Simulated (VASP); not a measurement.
# BaS: dielectric tensor with r2SCAN

BaS:

```
Ba S
1.0
     3.83376    0.00000    0.00000
     0.00000    3.83376    0.00000
     0.00000    0.00000    3.83376
Ba S
1 1
Direct
  0.00000 0.00000 0.00000
  0.50000 0.50000 0.50000
```

| Property | Result |
| --- | --- |
| Program | VASP 6.6.1 |
| Task | dielectric tensor |
| Functional | r2SCAN |
| Potentials or basis | VASP PAW PBE potentials, release 64 (Ba_sv, S) |
| Cutoff | 520 eV |
| k mesh | 6 × 6 × 6 |
| Occupations | gaussian, width 0.01 eV |
| Spin | no spin polarisation |
| Dipole correction | no |
| Further INCAR settings | ALGO = Normal; EDIFF = 1e-08 |

| Item | Value |
| --- | --- |
| Band gap on the k mesh | 1.81 eV (least direct gap 1.91 eV) |
| Electronic dielectric tensor (diagonal) | 5.57 |
| Born charges (mean of the diagonal) | Ba +2.88; S -2.88 e |

Levels at points of the mesh, in eV from the valence-band top:
| k point | band 4 | band 5 | band 6 | band 7 | band 8 | band 9 | band 10 | band 11 | band 12 |
| --- | --- | --- | --- | --- | --- | --- | --- | --- | --- |
| (0.00, 0.00, 0.00) | -12.35 | -11.53 | -0.10 | -0.10 | -0.10 | 1.81 | 1.81 | 4.69 | 7.06 |
| (0.50, 0.00, 0.00) | -12.22 | -10.24 | -2.89 | -0.73 | -0.73 | 2.86 | 6.60 | 7.04 | 7.59 |
| (0.50, 0.50, 0.00) | -12.13 | -11.10 | -1.39 | -1.39 | 0.00 | 2.66 | 3.88 | 4.80 | 4.80 |
| (0.50, 0.50, 0.50) | -12.97 | -10.70 | -2.81 | -2.81 | -2.81 | 7.94 | 7.94 | 7.94 | 8.44 |

Electronic dielectric tensor:
```
5.57 0.00 0.00
0.00 5.57 0.00
0.00 0.00 5.57
```

Born effective charge tensors (e):
atom 1, Ba
```
2.88 0.00 0.00
0.00 2.88 0.00
0.00 0.00 2.88
```
atom 2, S
```
-2.88  0.00  0.00
 0.00 -2.88  0.00
 0.00  0.00 -2.88
```

Dipole moments of the cell (e·Å, modulo the quantum; the electronic one includes what the last applied field induces): ionic -11.501, -11.501, -11.501; electronic 0.000, 0.000, 0.014

It took 27 min on 1 thread of Intel(R) Xeon(R) Platinum 8375C CPU @ 2.90GHz (Ice Lake), on a shared host, peak memory 0.28 GiB.

Caveat: spin-orbit coupling is left out, which moves the levels of the heavy elements. A k mesh can miss the band edges.

Follow-up:

There is a warning in the output of the VASP run above:

```
One or more components of EFIELD_PEAD are too large for comfort. In
all probability, you are too near to the onset of Zener tunneling.
Possible SOLUTIONS:
) Choose a smaller electric field.
) Use a less dense grid of k-points.
```

The finite field is too strong for this gap and k mesh. Near the onset of Zener tunnelling the polarised state is no longer stable, and the response needn't be linear. A weaker field also needs a tight EDIFF, as the signal shrinks with it.

So the calculation was run again with this line in the INCAR, all else as before:

```
EFIELD_PEAD = 0.002 0.002 0.002
```

The warning no longer appears.

|  | first run | second run |
| --- | --- | --- |
| electronic dielectric constant, mean of the diagonal | 5.57 | 5.49 |
| largest Born charge in size, mean of the diagonal (e) | 2.88 | 2.99 |

With the change the largest Born charge rises by 0.11 e and the dielectric constant falls by 0.08 (1.4 %). The weaker field's signal is nearer the noise of the electronic convergence, so the difference is a guide to the uncertainty rather than a correction.

Both runs used VASP 6.6.1, the later one in a build with local bug fixes that don't change this comparison. The second took 11 min on one core of an Intel Xeon Platinum 8375C, on a shared host.

The calculation was started with:

```sh
cat potpaw_PBE.64/Ba_sv/POTCAR potpaw_PBE.64/S/POTCAR > POTCAR
mpirun -np 1 vasp_std > vasp.out
```
